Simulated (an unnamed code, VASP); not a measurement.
# PtSe2: VASP beside the unnamed code, part 2 of 2

Aim: how closely do two programs agree when they are given the same cell, functional and k mesh? The cell is taken from a series of runs on this material, whose earlier steps may have relaxed, scaled, displaced or heated it; both programs get it as it stands.

VASP 6.6.1 and the unnamed code.

So far: The structure; VASP: zone-centre phonons, PBE.

## (3) the unnamed code: zone-centre phonons, PBE

Level of this step: the unnamed code beside VASP: Kohn-Sham DFT, plane waves, PBE (unnamed code).

The unnamed code runs on its PAW soft_1 files.

The same cell, functional, mesh and smearing now go to the unnamed code, which takes its cutoff from its data sets.

input.yaml reads:

```yaml
crystal:
  lattice:
    - [3.5992957532, 0.0, 0.0]
    - [-1.7996478766, 3.117081558, 0.0]
    - [0.0, 0.0, 30.46]
  atoms:
    - { symbol: Pt, position: [0.3333333333, 0.6666666667, 0.3282994091] }
    - { symbol: Se, position: [0.6666666667, 0.3333333333, 0.3773810872] }
    - { symbol: Se, position: [0.6666666667, 0.3333333333, 0.279217731] }
  periodic: [true, true, false]
kpoints:
  mp_grid: { grid: [15, 15, 1] }
hamiltonian:
  xc: pbe
  pseudopotentials: { kind: paw, paw: { folder: soft_1 } }
scf:
  occupations: { method: methfessel_paxton, width: 0.2 }
output:
  eigenvalues: true
phonons:
  method: dfpt
```

The run is started by

```console
$ dft run input.yaml --threads 4 --pin off --max-ram 16384MiB --backend cpu --events-out ev --progress --plain --runs-dir out
```

Numbers of over 12 decimals in the logs are rounded to 6 here.

Output:

```text
Warning: crystal.symmetry: narrowed to the stabiliser of the run's FFT grids — unitary ops 12 → 6. A phonons.method: dfpt run fills in the rows of the dynamical matrix that it does not solve by its symmetry operations, which is exact only for operations that map its FFT grids onto themselves: filled in by any other, the frequencies could depend on the order in which like atoms are typed, or, by more than the grids' own error, on where the crystal sits among the grids' points. Excluded: 6 operations. The run can therefore solve more perturbations, solve them on more k-points, or both, and cost more. [rest of the remark cut]
Engine: dft, aarch64-unknown-linux-gnu
Pseudopotentials: kind: paw
Pseudopotential: Pt, paw, valence charge 18, recommended cutoff 420 eV (normal), soft_1/Pt.paw
Pseudopotential: Se, paw, valence charge 16, recommended cutoff 420 eV (normal), soft_1/Se.paw
Functional definition: PBE
  parameter kappa = 0.804
  parameter beta = 0.066725
  exchange = pbe_x(kappa = kappa, mu = beta*pi^2/3)
  correlation = pbe_c(beta = beta)
Crystal: 3 atoms, lattice volume = 341.740 Å³
Basis set: ecut = 420 eV, 6569 PW (Γ), exchange–correlation on 50×50×432 points (8 copies of the dense FFT grid, shifted against one another)
Bands: 30, of which v1, the nominal top of the filled ones, is band 25 counted from 1 (24 counted from 0)
Symmetry: 12 space group operations
k-points: 64 of 225 (irreducible under 2 space group operations, time reversal used)
Non-local potential: Pt, projectors of the file, l = 0: 3, l = 1: 2, l = 2: 2, l = 3: 1
Non-local potential: Se, projectors of the file, l = 0: 2, l = 1: 2, l = 2: 3, l = 3: 1
PAW form: soft (Blöchl's): semilocal exchange-correlation on the pseudo side does not see the compensation charge
PAW one-centre angular grid: Pt, 590 points (default); XC on 64 Gauss nodes
PAW one-centre angular grid: Se, 590 points (default); XC on 64 Gauss nodes
Initial density: superposition of atomic densities (neutral atoms: chi_scale 0, normalization atom)
Initial wavefunctions: pseudopotential atomic-orbital guess
Functional: x = pbe(κ = 0.804, μ = 0.219515), c = pbe(β = 0.066725)
SCF iter   1: F=—  HF=-23463.259226 eV  |F-HF|=—  |Δ(HF+E_count)|=         —  Δρ=2.88e-2  dr2=3.11e0  ethr=3.10e-3  ⟨swp⟩=11.9  Hψ=11126  notcnv=0
preconditioner: auto → LDOS  [metal: Δε(μ)=0.034 eV  Ē_g=8.854 eV  σ=0.200 eV  W_gap=0.14  n_scr=18 (ndim 8)  ℏωp=9.4 eV  f_vac=0.778  D(μ)=2.39/eV (n_scr^D=10)  β→1.0]
SCF iter   2: F=—  HF=-23462.793341 eV  |F-HF|=—  |Δ(HF+E_count)|=   4.66e-1  S|Δr|=    0.00e0  Δρ=8.27e-3  dr2=3.00e-1  ethr=3.10e-3  ⟨swp⟩=3.0  Hψ=5023  notcnv=0
SCF iter   3: F=—  HF=-23462.727840 eV  |F-HF|=—  |Δ(HF+E_count)|=   6.55e-2  S|Δr|=    0.00e0  Δρ=3.82e-3  dr2=7.57e-2  ethr=5.99e-4  ⟨swp⟩=3.1  Hψ=4662  notcnv=0
SCF iter   4: F=—  HF=-23462.703842 eV  |F-HF|=—  |Δ(HF+E_count)|=   2.40e-2  S|Δr|=    0.00e0  Δρ=1.18e-3  dr2=4.72e-3  ethr=1.51e-4  ⟨swp⟩=3.8  Hψ=5059  notcnv=0
SCF iter   5: F=—  HF=-23462.702777 eV  |F-HF|=—  |Δ(HF+E_count)|=   1.06e-3  S|Δr|=    0.00e0  Δρ=2.15e-4  dr2=1.52e-4  ethr=9.44e-6  ⟨swp⟩=2.8  Hψ=3784  notcnv=0
SCF iter   6: F=—  HF=-23462.702801 eV  |F-HF|=—  |Δ(HF+E_count)|=   2.37e-5  S|Δr|=    0.00e0  Δρ=5.84e-5  dr2=1.30e-5  ethr=3.03e-7  ⟨swp⟩=3.4  Hψ=4218  notcnv=0
SCF iter   7: F=—  HF=-23462.702804 eV  |F-HF|=—  |Δ(HF+E_count)|=   2.61e-6  S|Δr|=    0.00e0  Δρ=4.47e-6  dr2=4.70e-8  ethr=2.60e-8  ⟨swp⟩=3.1  Hψ=4019  notcnv=0
SCF iter   8: F=—  HF=-23462.702905 eV  |F-HF|=—  |Δ(HF+E_count)|=   1.01e-4  S|Δr|=    0.00e0  Δρ=8.43e-7  dr2=2.77e-9  ethr=9.41e-11  ⟨swp⟩=4.0  Hψ=4957  notcnv=0
SCF iter   9: F=—  HF=-23462.702905 eV  |F-HF|=—  |Δ(HF+E_count)|=   8.96e-9  S|Δr|=    0.00e0  Δρ=1.98e-7  dr2=1.50e-10  ethr=5.55e-12  ⟨swp⟩=3.1  Hψ=4233  notcnv=0
SCF iter  10: F=—  HF=-23462.702905 eV  |F-HF|=—  |Δ(HF+E_count)|=  5.82e-11  S|Δr|=    0.00e0  Δρ=7.05e-8  dr2=3.08e-11  ethr=1.00e-12  ⟨swp⟩=16.6  Hψ=15409  notcnv=0
SCF iter  11: F=-23462.702905 eV  HF=-23462.702905 eV  |F-HF|=4.73e-11  |Δ(HF+E_count)|=  6.48e-10  S|Δr|=    0.00e0  Δρ=2.40e-8  dr2=3.61e-12  ethr=1.00e-12  ⟨swp⟩=8.9  Hψ=10992  notcnv=0
SCF 1 converged in 11 iterations: F = -23462.702905 eV  dr2 = 3.61e-12
  greatest PAW one-centre occupation: 1.000 electrons in one spin orbital (limit 2), on the Pt atom at site 0 (counted from 0), in its partial waves of l = 0
DFPT response loops at Γ: preconditioner auto → none (partly filled bands, converged f_vac=0.779); β = 0.50; Broyden in place of MSR1
SCF converged after 11 iterations
Stability not checked: this state was not tested for a lower state beside it, because cold or Methfessel-Paxton smearing, or corrected tetrahedra, fill the levels in a way that the test cannot read (fill_not_monotonic; see scf.lower_state_search)
Free energy (F): -23462.702905 eV
Harris-Foulkes:  -23462.702905 eV  (|F-HF|=4.73e-11)
Internal energy: -23462.706509 eV  (E = F + TS)
E sigma→0 (E₀):  -23462.703806 eV
Entropy (-TS):   0.003604 eV (1.201 meV/atom)
Fermi energy:    -4.729095 eV
--- Per-component energies (eV) ---
  E_band       = -1845.412413
  E_kinetic    = 815.379411
  E_local      = -130861.760145  (includes V_loc(G=0)·N_el)
  E_nonlocal   = -502.864333
  E_hartree    = 64924.826897
  E_xc         = -400.680246
  E_vxc        = -449.649702  (∫ρ·V_xc dr)
  E_paw        = -13745.217379  (= ΣΔE_a)
  E_vpaw       = -696.172127  (= ΣTr[D̂ρ^β])
  E_aug_tail   = 0.000356  (compensation charges beyond the density's cutoff)
  E_ewald      = 56307.608931
  E_smearing   = 0.003604  (= −TS)
  E_closure    = 0.000000  (closes the sum)
  Σ components = -23462.702905   (vs F -23462.702905, Δ=0.00e0)
--- Band table (eV; the first three rows and the last of 64) ---
  k-point 0: bands = [... 21 lower, -7.3197, -6.3875, -4.1106, -4.1106, -3.8905, -3.8905, -1.9840 (-1.9840°), -0.4136, ... 1 higher]
  k-point 1: bands = [... 21 lower, -7.3681, -6.3220, -4.3138, -4.1472, -4.0681, -3.9936, -1.6785 (-1.6785°), -0.3344, ... 1 higher]
  k-point 2: bands = [... 21 lower, -7.5146, -6.2024, -4.7226, -4.6362, -4.2736, -3.9543, -1.0810 (-1.0810°), -0.1204, ... 1 higher]
  k-point 63: bands = [... 21 lower, -8.1211, -7.3130, -6.8393, -5.5939, -4.4543, -3.4979, -0.4487, 1.5010, ... 1 higher]
  ° read free of the cell's end (the report's vacuum.weakly_bound_levels)
--- Phonons (Γ-DFPT): 6 representative perturbations + reference, on 64 of 225 k-points (Σ response iterations 30) ---
  ASR residual: 2.647e-5 → 0.000e0 eV/Å²; symmetrization residual: 3.979e-5 eV/Å²
  The last average, over the group as it would stand without the narrowing to the FFT grids, took up to 2.888e-7 eV/Å² of the zone centre's force constants
  ASR residual per site (eV/Å²): 2.65e-5 9.04e-7 6.27e-6
  Γ frequencies (cm⁻¹): 0.00 0.00 0.00 103.47 103.47 113.84 113.84 134.47 193.46
  non-analytic LO–TO correction: not included (Born effective charges unavailable; polar crystals: no LO–TO splitting at Γ)
```

Wall time 3.1 min (4 threads of Arm Neoverse V1, shared host); peak memory 2.2 GiB.

## (4) Comparison

Known differences besides the potentials themselves: the unnamed code cuts the interaction across the vacuum, VASP repeats the sheet with a dipole correction (LDIPOL); the data sets hold 50 valence electrons in the unnamed code (on its PAW soft_1 files) and 22 in VASP; the cutoff is 420 eV in the unnamed code and 500 eV in VASP. Total energies have different zeros and are not compared.

Compared:

```csv
quantity,unnamed code,VASP,difference
frequency 1 of the sorted lists (cm⁻¹),0.0,-18.9,+18.9
```

That frequency is where the two lists differ most. Here are all the zone-centre modes by rising frequency (cm⁻¹; imaginary ones negative). Three are rigid translations and should lie at zero:

```csv
program,modes
unnamed code,"0.0, 0.0, 0.0, 103.5, 103.5, 113.8, 113.8, 134.5, 193.5"
VASP,"-18.9, 0.0, 0.0, 104.4, 104.4, 115.1, 115.1, 141.5, 194.6"
```

Not compared: the zone-centre modes one by one (VASP has an acoustic mode far from zero). Where the cell holds vacuum, a pressure given here is an average over it and none of the material.

## (5) Summary of results

| Property | Result |
| --- | --- |
| difference in frequency 1 of the sorted lists (zone-centre phonons, PBE) | 19 cm⁻¹ |

What this shows: The difference in frequency 1 of the sorted lists is 19 cm⁻¹ (zone-centre phonons, PBE). The data sets hold unlike numbers of valence electrons (50 in the unnamed code and 22 in VASP), so part of the differences may come from the potentials. What causes the difference of the zone-centre phonons, PBE pair stays open here. Such differences can come from data sets, numerical settings and the points named under the comparisons, not from the functional's error against experiment.

## Rerun: the dipole correction in a response run

The run discussed here is shown in an earlier part, not in this one.

The input of VASP's phonon run of PtSe2 at PBE combines linear response (IBRION = 8) with the dipole correction (LDIPOL). VASP doesn't warn of that, but in this version the combination can spoil the modes that move atoms along the normal. The modes show it: a free slab can be moved in any direction at no cost, so three of them must be zero, yet only two lie within 10 cm⁻¹ of zero.

The rerun leaves the dipole correction out. Changes to INCAR:

```diff
-LDIPOL = .TRUE.
-IDIPOL = 3
-DIPOL = 0.5 0.5 0.328
-LVHAR = .TRUE.
-KPAR = 2
+KPAR = 8
```

KPAR shares the k points among the ranks. The runs side by side:

| run | LDIPOL |
| --- | --- |
| first run | on |
| rerun | off |
| finite displacements | on |

The modes in cm⁻¹, with imaginary ones negative and each column sorted, so that a row need not be the same vibration throughout:

| no. | first run | rerun | finite displacements | unnamed code, unchanged |
| --- | --- | --- | --- | --- |
| 1 | -18.9 | -0.1 | -0.1 | 0.0 |
| 2 | 0.0 | 0.0 | -0.1 | 0.0 |
| 3 | 0.0 | 0.0 | -0.1 | 0.0 |
| 4 | 104.4 | 104.4 | 104.3 | 103.5 |
| 5 | 104.4 | 104.4 | 104.3 | 103.5 |
| 6 | 115.1 | 115.1 | 115.3 | 113.8 |
| 7 | 115.1 | 115.1 | 115.3 | 113.8 |
| 8 | 141.5 | 136.3 | 134.8 | 134.5 |
| 9 | 194.6 | 194.2 | 194.1 | 193.5 |

Finite displacements (IBRION = 6) are an independent check, and do work with the dipole correction. Row by row, the rerun and that check differ by at most 1.5 cm⁻¹. The first run was on 2 MPI ranks of Intel Xeon Platinum 8259CL at 2.50GHz (Skylake/Cascade Lake), shared host. The new runs used another build of VASP 6.6.1, on 8 MPI ranks of AMD EPYC (Zen 3) in a virtual machine, shared host.

Row by row, the first run and the rerun differ most at no. 1 (-18.9 against -0.1 cm⁻¹) and no. 8 (141.5 against 136.3 cm⁻¹). Row by row, the rerun and the unnamed code differ by at most 1.9 cm⁻¹. These values supersede the first ones. Other numbers and conclusions above still rest on the first settings, and may be off too.

[Lines on the potential files, build, host, timing and source positions are cut from VASP's logs without a mark.]

[Logs are printed without paths, hosts, clocks, repeated set-up lines and the standing remarks that a program may print on its own settings, such as how far it seeks lower states.]

[Hosts, paths, dates, database ids (printed as entryN), source tags and the programs' standing remarks are cut or masked in the printed files.]

[VASP runs that did not converge can be left out without a line of their own.]
